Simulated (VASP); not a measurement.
# Aluminum: melt and quench, part 5 of 8

Aim: melt Aluminum, cool it fast and look at the structure left behind. The start is a cell from a database of measured crystal structures.

VASP 6.6.1; PBEsol; plane waves and PAW (Al).

So far, mean temperature over the second half (K): step 3 (molecular dynamics, ensemble rescale, TEBEG 2000) 1993.

**4. Molecular dynamics, ensemble langevin, TEBEG 2000 (continued)**

From OUTCAR (step 4):

```text
 Found      8 irreducible k-points:

   NELECT =     108.0000    total number of electrons

 E-fermi :   7.7722

 k-point     1 :       0.0000    0.0000    0.0000
  band No.  band energies     occupation
    ...
     53       7.4321      1.75597
     54       7.5477      1.57263
     55       7.5786      1.50926
     56       7.7474      1.07187
     57       7.8794      0.69844
     58       8.0047      0.41180
     59       8.1389      0.21271
     60       8.2951      0.09173
     61       8.3346      0.07364
     62       8.5603      0.02042
    ...

 k-point     2 :       0.5000    0.0000    0.0000
  band No.  band energies     occupation
    ...
     50       7.1046      1.95930
     51       7.1578      1.94499
     52       7.2908      1.88464
     53       7.5180      1.62771
     54       7.6070      1.44566
     55       8.2126      0.14401
     56       8.3326      0.07445
     57       8.4647      0.03529
     58       8.5522      0.02139
     59       8.6317      0.01354
    ...

  Total       17.4769941     16.4989470     13.7259611     -0.9322830      4.8669717      2.4556868
  in kB       46.5454908     43.9407131     36.5555764     -2.4828967     12.9619307      6.5400919
  external PRESSURE =      42.3472601 kB  Pullay stress =       0.0000000 kB

 POSITION                                       TOTAL-FORCE (eV/Angst)
 -----------------------------------------------------------------------------------
     12.94018     12.68685     11.18952        -0.834338      0.825381     -0.101697
      2.30679      1.14561      1.42422        -0.266251      0.379853      0.005763
      4.34826      8.24307      5.76959         0.047426      0.656685      0.658206
     10.10671      5.50066      4.95797         0.402595     -0.393110     -0.349117
      9.93421     12.85041      7.95801        -1.028739     -0.199156     -0.325747
      4.83247      7.03538      8.26980        -0.011873      0.285511      0.200630
      7.16297      8.67307      8.41446         0.318119      1.001367      1.091519
      7.36347      5.39224      2.32341         0.128253      0.120183     -0.465581
     12.02269     11.95053      8.86827         1.135302     -0.604653      0.264463
      1.45605      5.95363      5.22616        -0.893046      0.709984      0.543889
      7.75299      8.78105     11.02665         0.151278     -0.520309      0.250708
      9.63263     10.12589      8.72914        -0.368760      0.230588      0.193045
      7.76638      8.33588      1.42550         0.879915      0.512996      0.095382
      8.37839      3.70238      7.37418         0.190149     -0.146239      0.105258
      4.85445      4.41663      1.63356         0.111946      0.041808     -0.467337
     11.53896      7.59746      7.20410        -1.594153     -0.454996     -0.182654
      2.76323      2.70707      4.14284        -0.070540     -1.115224     -0.074043
      5.29592      3.65417      4.05926         0.083388      0.190021      0.133936
      5.66280      6.48155      3.95768        -0.362744      0.129918     -0.293306
      8.17583      7.51711      3.99809         0.332048     -0.057484      0.261812
      5.22930      1.25290      5.02748        -0.405880     -0.426170     -0.229459
      5.73402      3.14155      6.96287         0.188536     -0.089956      0.174849
      7.03426      5.07232      5.50454         0.781862     -0.351638      0.143368
     11.00460      8.11191      3.87587        -0.244029      0.231793      0.829172
      6.52233      5.07660      8.88293        -0.501600      0.030534     -0.189700
      2.95095      5.08054      3.45792         0.855666      0.162725     -0.710556
      9.52822      7.61795      9.52833        -0.344753      0.152072     -0.705759
      5.88340      9.11286      3.40517         0.082253      0.181456     -0.002585
      8.86164     11.60303      5.91417         1.055490     -0.589101      0.551182
      3.92882      5.36529      5.88370         0.657801     -0.225608      0.997006
      6.57070     10.08415      5.85434         0.032861     -0.212466     -0.212012
      8.30510     10.38722      3.59270        -0.180413     -0.221643     -0.642152
     11.34590     10.48411      6.78348         0.013536     -0.238626     -0.424716
      6.83299      7.29437      6.53877        -0.929515      0.241383     -1.505678
      9.08197      6.32119      7.17640         0.155380      0.404639      0.232403
      9.09750      8.98706      6.08711         0.429301     -0.644035      0.146802
 -----------------------------------------------------------------------------------
    total drift:                               -0.003533     -0.001514     -0.002706

  FREE ENERGIE OF THE ION-ELECTRON SYSTEM (eV)
  ---------------------------------------------------
  free  energy   TOTEN  =      -142.1521816680 eV

  energy  without entropy=     -141.1049785669  energy(sigma->0) =     -141.62858012

[... 5 parts as in an earlier step ...]

[... 6 further parts left out ...]
```

Rows from the run:

```csv
time (fs),T (K),potential (meV/atom)
2.0,2096,0.0
42.0,1723,74.7
82.0,2172,25.3
122.0,1896,23.9
162.0,1931,-31.9
202.0,1424,13.1
242.0,1478,-22.2
282.0,1531,-61.2
320.0,1234,-76.4
360.0,1084,-72.8
400.0,1372,-101.5
440.0,1158,-122.4
480.0,832,-134.1
520.0,798,-146.6
560.0,648,-142.2
600.0,543,-170.0
```

Mean square displacement at the end: Al 1.6 Å².

Positions (Å) and forces (eV/Å) at 600.0 fs:

```xyz
36
Lattice="0.000 6.088 6.088 6.088 0.000 6.088 8.117 8.117 0.000" Properties=species:S:1:pos:R:3:forces:R:3 pbc="T T T"
Al   12.940   12.687   11.190   -0.834    0.825   -0.102
Al    2.307    1.146    1.424   -0.266    0.380    0.006
Al    4.348    8.243    5.770    0.047    0.657    0.658
Al   10.107    5.501    4.958    0.403   -0.393   -0.349
Al    9.934   12.850    7.958   -1.029   -0.199   -0.326
Al    4.832    7.035    8.270   -0.012    0.286    0.201
Al    7.163    8.673    8.414    0.318    1.001    1.092
Al    7.363    5.392    2.323    0.128    0.120   -0.466
Al   12.023   11.951    8.868    1.135   -0.605    0.264
Al    1.456    5.954    5.226   -0.893    0.710    0.544
Al    7.753    8.781   11.027    0.151   -0.520    0.251
Al    9.633   10.126    8.729   -0.369    0.231    0.193
Al    7.766    8.336    1.425    0.880    0.513    0.095
Al    8.378    3.702    7.374    0.190   -0.146    0.105
Al    4.854    4.417    1.634    0.112    0.042   -0.467
Al   11.539    7.597    7.204   -1.594   -0.455   -0.183
Al    2.763    2.707    4.143   -0.071   -1.115   -0.074
Al    5.296    3.654    4.059    0.083    0.190    0.134
Al    5.663    6.482    3.958   -0.363    0.130   -0.293
Al    8.176    7.517    3.998    0.332   -0.057    0.262
Al    5.229    1.253    5.027   -0.406   -0.426   -0.229
Al    5.734    3.142    6.963    0.189   -0.090    0.175
Al    7.034    5.072    5.505    0.782   -0.352    0.143
Al   11.005    8.112    3.876   -0.244    0.232    0.829
Al    6.522    5.077    8.883   -0.502    0.031   -0.190
Al    2.951    5.081    3.458    0.856    0.163   -0.711
Al    9.528    7.618    9.528   -0.345    0.152   -0.706
Al    5.883    9.113    3.405    0.082    0.181   -0.003
Al    8.862   11.603    5.914    1.055   -0.589    0.551
Al    3.929    5.365    5.884    0.658   -0.226    0.997
Al    6.571   10.084    5.854    0.033   -0.212   -0.212
Al    8.305   10.387    3.593   -0.180   -0.222   -0.642
Al   11.346   10.484    6.783    0.014   -0.239   -0.425
Al    6.833    7.294    6.539   -0.930    0.241   -1.506
Al    9.082    6.321    7.176    0.155    0.405    0.232
Al    9.097    8.987    6.087    0.429   -0.644    0.147
```

This step gave:

```
electronic cycles                          : 1221
mean temperature over the second half      : 977.3 K
mean potential energy over the second half : -3.895 eV/atom
```

Second half of the stage. Table of pair distribution g(r), Al-Al by r; read off at these points:

```csv
r (Å),"pair distribution g(r), Al-Al"
0.04,0
0.21,0
0.47,0
0.64,0
0.90,0
1.07,0
1.24,0
1.50,0
1.67,0
1.84,0
2.10,0
2.27,0.039
2.53,1.90
2.70,3.47
2.87,2.32
3.13,1.13
3.30,0.712
3.47,0.601
3.73,0.448
3.90,0.631
4.16,0.693
4.33,0.816
4.50,1.05
4.76,1.21
4.93,1.25
5.10,1.26
5.27,1.34
5.36,1.18
5.53,1.04
5.79,0.929
5.96,0.86
```

Beyond half the shortest lattice vector, 4.3 Å, g(r) counts periodic images.

From every step, with the plain mean of all displacements taken off; figures from the saved frames alone differ a little. Table of mean square displacement, Al by time:

```csv
time (fs),"mean square displacement, Al (Å²)"
20,0.0735
40,0.200
60,0.265
80,0.347
100,0.436
120,0.508
140,0.568
160,0.635
180,0.708
200,0.738
220,0.730
240,0.774
260,0.848
280,0.929
300,1.01
320,1.04
340,1.06
360,1.09
380,1.17
400,1.31
420,1.44
440,1.56
460,1.66
480,1.69
500,1.70
520,1.68
540,1.69
560,1.70
580,1.66
```

Measured cost of this study's runs, whether or not they are used above (VASP, PBEsol, Al), all on 4 MPI ranks of AMD EPYC 7R43 (Zen 3), shared host:

| run | atoms | k-mesh | cutoff | wall time |
| --- | --- | --- | --- | --- |
| cell relaxation | 1 | 8×8×8 | 350 eV | 3 s |
| dynamics of 150 steps | 36 | 2×2×2 | 220 eV | 28 min |
| dynamics of 300 steps | 36 | 2×2×2 | 220 eV | 53 min |
| dynamics of 72 steps | 36 | 2×2×2 | 220 eV | 11 min |
| relaxation of atoms | 36 | 2×2×2 | 300 eV | 15 min |
| SCF and DOS | 36 | 2×2×2 | 300 eV | 59 s |

**Rerun: the k mesh of a metal's dynamics**

The dynamics of Al at PBEsol with SIGMA = 0.1723 has a 2×2×2 mesh on 36 atoms. A supercell needs fewer k points than a small cell, but a metal's forces depend on its Fermi surface, which so few points may not resolve. VASP doesn't warn of that. Single points on the positions of the run's POSCAR and of its CONTCAR, with a tighter EDIFF, measure it:

| k mesh | r.m.s. force error at CONTCAR (meV/Å) | energy at CONTCAR less that at POSCAR (meV/atom) | wall time |
| --- | --- | --- | --- |
| 2×2×2 | 44.5 | -172.4 | 42 s on 4 ranks, 2 runs |
| 3×3×3 | 16.3 | -165.5 | 1.9 min on 4 ranks, 2 runs |
| 4×4×4 | 8.2 | -166.2 | 3.4 min on 4 ranks, 2 runs |
| 5×5×5 | 4.1 | -166.2 | 4 min on 4 ranks, 2 runs |
| 6×6×6 | reference | -166.1 | 5.6 min on 8 ranks, 2 runs |

On the first mesh the force components are off by 44 meV/Å (8.8 % of the r.m.s. force), and the energy difference by 6.3 meV/atom. On 4×4×4 those errors are 8.2 meV/Å (1.6 % of the r.m.s. force) and 0.2 meV/atom.

Below, "first run" is the dynamics of Al at PBEsol with SIGMA = 0.1723. The rerun repeats the dynamics from the same start on the 4×4×4 mesh. Changes from the first run's INCAR to the rerun's:

```diff
-KPAR = 4
+KPAR = 32
```

The rerun's KPOINTS:

```
Automatic mesh
0
Gamma
4 4 4
0 0 0
```

KPAR sets how the ranks divide the work, and VASP may round the number of bands up to suit it. The runs side by side (means are over each run's second half):

| run | k mesh | mean temperature (K) | mean potential energy above the first step (meV/atom) | wall time |
| --- | --- | --- | --- | --- |
| first run | 2×2×2 | 977 | -116.3 | 53 min on 4 ranks |
| the same again | 2×2×2 | 977 | -116.3 | 12 min on 16 ranks |
| rerun | 4×4×4 | 998 | -98.3 | 40 min on 32 ranks |

The first run was on 4 MPI ranks of AMD EPYC 7R43 (Zen 3), shared host. The later ones used another build of VASP 6.6.1, on AMD EPYC (Zen 3 and Zen 4) in virtual machines on shared hosts, so their times compare only roughly.

The mean temperature goes from 977 to 998 K and the mean potential energy above the first step goes from -116.3 to -98.3 meV/atom. Values from runs this short scatter by chance, so the single points are the cleaner test. An error of the size that they show can bias averages and structure, though runs this short can't measure by how much. Later steps weren't repeated from the new trajectory.

(Continued in part 6 of 8.)

[Lines on the potential files, build, host, timing and source positions are cut from VASP's logs without a mark.]

[Logs are printed without paths, hosts, clocks, repeated set-up lines and the standing remarks that a program may print on its own settings, such as how far it seeks lower states.]

[Hosts, paths, dates, database ids (printed as entryN), source tags and the programs' standing remarks are cut or masked in the printed files.]

[Runs that stopped without an error message from VASP are left out.]
